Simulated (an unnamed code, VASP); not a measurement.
Two plane-wave programs on Al4Cu

Contents of INCAR:

```
PREC     = Accurate       # precision mode
ENCUT    = 600            # plane-wave cutoff, eV
EDIFF    = 1E-6           # SCF threshold, eV
ISMEAR   = 0              # smearing method
SIGMA    = 0.1            # smearing width, eV
LREAL    = F              # projectors in reciprocal space
LASPH    = T              # aspherical terms in the spheres
NELM     = 60             # most SCF steps
ALGO     = Normal         # electronic algorithm
ISIF     = 3              # what is computed and relaxed
LWAVE    = F              # write WAVECAR
LCHARG   = F              # write CHGCAR
GGA      = PE             # functional
IBRION   = 2              # ionic algorithm
NSW      = 90             # ionic steps
EDIFFG   = -0.04          # ionic threshold
```

The input KPOINTS:

```
Automatic mesh
0
Gamma
  4 4 4
```

The input POSCAR:

```
Al4Cu
1.0
   -2.8707435300      2.8707435300      2.8707435300
    2.8707435300     -2.8707435300      2.8707435300
    2.8707435300      2.8707435300     -2.8707435300
Al Cu
4 1
Direct
    0.3495999900      0.3495999900      0.3495999900
    0.6504000100      0.0000000000      0.0000000000
    0.0000000000      0.0000000000      0.6504000100
    0.0000000000      0.6504000100      0.0000000000
    0.0000000000      0.0000000000      0.0000000000
```

Input for the unnamed code:

```yaml
crystal:
  lattice:
    - [-2.87074353, 2.87074353, 2.87074353]
    - [2.87074353, -2.87074353, 2.87074353]
    - [2.87074353, 2.87074353, -2.87074353]
  atoms:
    - { symbol: Al, position: [0.34959999, 0.34959999, 0.34959999] }
    - { symbol: Al, position: [0.65040001, 0.0, 0.0] }
    - { symbol: Al, position: [0.0, 0.0, 0.65040001] }
    - { symbol: Al, position: [0.0, 0.65040001, 0.0] }
    - { symbol: Cu, position: [0.0, 0.0, 0.0] }
basis:
  ecutwfc: 420
kpoints:
  mp_grid: { grid: [4, 4, 4] }
hamiltonian:
  xc: pbe
scf:
  occupations: { method: gaussian, width: 0.1 }
  lower_state_search: "off"
output:
  forces: true
  stress: true
  eigenvalues: true
relax:
  adjacent_minimum: "off"
  f_tol: 0.04
  max_steps: 70
  cell: { stress_tol: 0.4 }
```

Change from the starting cell: species swapped into the GeF4 type (I-43m, No. 217).

Alike in both runs: task relaxation of cell and atoms; functional PBE; k mesh 4 × 4 × 4; occupations gaussian, width 0.1 eV; no spin polarisation.

|  | VASP | unnamed code |
| --- | --- | --- |
| version | VASP 6.6.1 | unnamed code |
| potentials or method | VASP PAW PBE potentials, release 64 (Al, Cu), cutoff 600 eV | scalar-relativistic, plane waves, PAW |
| valence electrons in the cell | 23 | 31 |

VASP gave:

- gap on the k mesh at the Fermi level, each at its own relaxed structure (eV): none
- relaxed volume (Å³/atom): 18.45
- relaxed cell length with the largest relative difference (Å): 4.930

Problem. Which values does the unnamed code return?

Solution. gap on the k mesh at the Fermi level, each at its own relaxed structure (eV): none; relaxed volume (Å³/atom): 18.43; relaxed cell length with the largest relative difference (Å): 4.928.

A gap of «none» marks a metal or a gap that the smearing closes. VASP's potentials hold 23 valence electrons a cell and the unnamed code's 31, so a difference there can come from the potentials and not from the codes.

The k mesh is coarse, so the values compare programs but aren't converged. Noted on VASP's run: too few bands were computed for a metal, which may touch its energy and stress.

Time and hardware:

|  | unnamed code | VASP |
| --- | --- | --- |
| wall time | 12 s | not given |
| run on | 1 thread | 1 core |
| processor | Arm Neoverse V2 | Intel Xeon Platinum 8259CL (Skylake/Cascade Lake) |
| launch command | `dft run input.yaml --threads 1 --pin off --max-ram 2560MiB --backend cpu --events-out ev --progress --plain --runs-dir out` | `mpirun -np 1 vasp_std > vasp.out` |

Each time is that of a single run on a shared host, so it is rough. The unnamed code's time covers its whole relaxation, of 6 steps. The unnamed code was a development build.

Checking the settings:

There is a warning in the output of the VASP run above:

```
Your highest band is occupied at some k-points! Unless you are
performing a calculation for an insulator or semiconductor, without
unoccupied bands, you have included TOO FEW BANDS!! Please increase
the parameter NBANDS in file INCAR to ensure that the highest band
is unoccupied at all k-points. It is always recommended to include
a few unoccupied bands to accelerate the convergence of
molecular-dynamics runs (even for insulators or semiconductors),
since the presence of unoccupied bands improves wavefunction
prediction and helps to suppress 'band-crossings'.
```

With 15 bands the highest one wasn't always empty. A run without an empty band can't tell whether further states should be occupied, and if they should, its results are off.

The run was repeated with this line in the INCAR, and nothing else changed:

```
NBANDS = 21
```

The warning no longer appears.

|  | first run | second run |
| --- | --- | --- |
| relaxed volume per atom (Å³) | 18.45 | 18.51 |
| relaxed length of the first cell vector (Å) | 4.930 | 4.936 |

Here the values hardly move, which could only be known by checking.

Both runs used VASP 6.6.1, the later one in a build with local bug fixes.
